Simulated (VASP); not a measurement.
Runs of VASP 6.6.1 on MgSi2N2. The structure is that of space group I4/mmm (No. 139), or close to it. The cells are those of the table. 

| task | potentials or basis | spin | cell | cutoff (eV) | second run | gap on the mesh (eV) | pressure (GPa) | relaxed volume (Å³/atom) | largest force (eV/Å) |
| --- | --- | --- | --- | --- | --- | --- | --- | --- | --- |
| single point | VASP PAW PBE potentials, release 64 (Mg, Si, N) | collinear, ferromagnetic start | a = 5.275 Å, angles 136.4, 136.4, 63.4°, 5 atoms | 520 | - | none | -19.8 | - | 5.00 |
| relaxation of cell and atoms | VASP PAW PBE potentials, release 64 (Mg, Si, N) | off | relaxed from a = 5.275 Å, angles 136.4, 136.4, 63.4°, 5 atoms | 600 | - | none | 0.4 | 11.04 | 0.01 |
| single point | VASP PAW PBE potentials, release 64 (Mg, Si, N) | off | a = 5.275 Å, angles 136.4, 136.4, 63.4°, 5 atoms | 520 | - | none | -19.8 | - | 5.00 |
| single point | VASP PAW PBE potentials, release 64 (Mg, Si, N) | off | a = 6.668 Å, angles 149.8, 149.8, 43.2°, 5 atoms | 520 | - | none | 0.0 | - | - |
| relaxation of cell and atoms | VASP PAW PBE potentials, release 64 (Mg_sv, Si, N) | off | relaxed from a = 5.275 Å, angles 136.4, 136.4, 63.4°, 5 atoms | 600 | valence_matched | none | 0.4 | (a) | - |

Alike in all rows: level PBE; k mesh 6 × 6 × 6; smearing gaussian 0.1 eV.

Q: Fill in the values left out.

A: (a) 11.02.

Caveats: all runs use coarse meshes; forces of over 1 eV/Å act on the atoms, so gaps and moduli don't describe the material at rest (some runs); the volume moved by over 15 % at a fixed basis, so the end points are rough (some runs); the cutoff is under 1.25 times the usual one of these potentials, so pressure, stress and relaxed cells hold a basis-set (Pulay) error (some runs).

A gap of «none» marks levels without a gap at the run's occupations.

The runs don't all hold the same shells in valence.

Checking the settings:

There is a fault in the input of one of the VASP runs behind these results (MgSi2N2, PBE, 6×6×6 mesh, Mg_sv). ENCUT = 600 eV leaves little margin over the default cutoff (ENMAX) of the Mg_sv potential. An incomplete basis shows most in the stress, where it acts as a false pressure (Pulay stress), and so also in a relaxed cell. The usual choice for stresses is about 1.3 times the largest ENMAX.

So the calculation was run again with this line in the INCAR, all else as before:

```
ENCUT = 650
```

|  | first run | second run |
| --- | --- | --- |
| relaxed volume per atom (Å³) | 11.02 | 11.05 |

Here the values hardly move, which could only be known by checking.

Both runs used VASP 6.6.1, the later one in a build with local bug fixes that don't change this comparison. The second took 5.8 min on one core of an Intel Xeon 6975P-C, on a shared host.

Command line of the runs:

```sh
mpirun -np 1 vasp_std > vasp.out
```
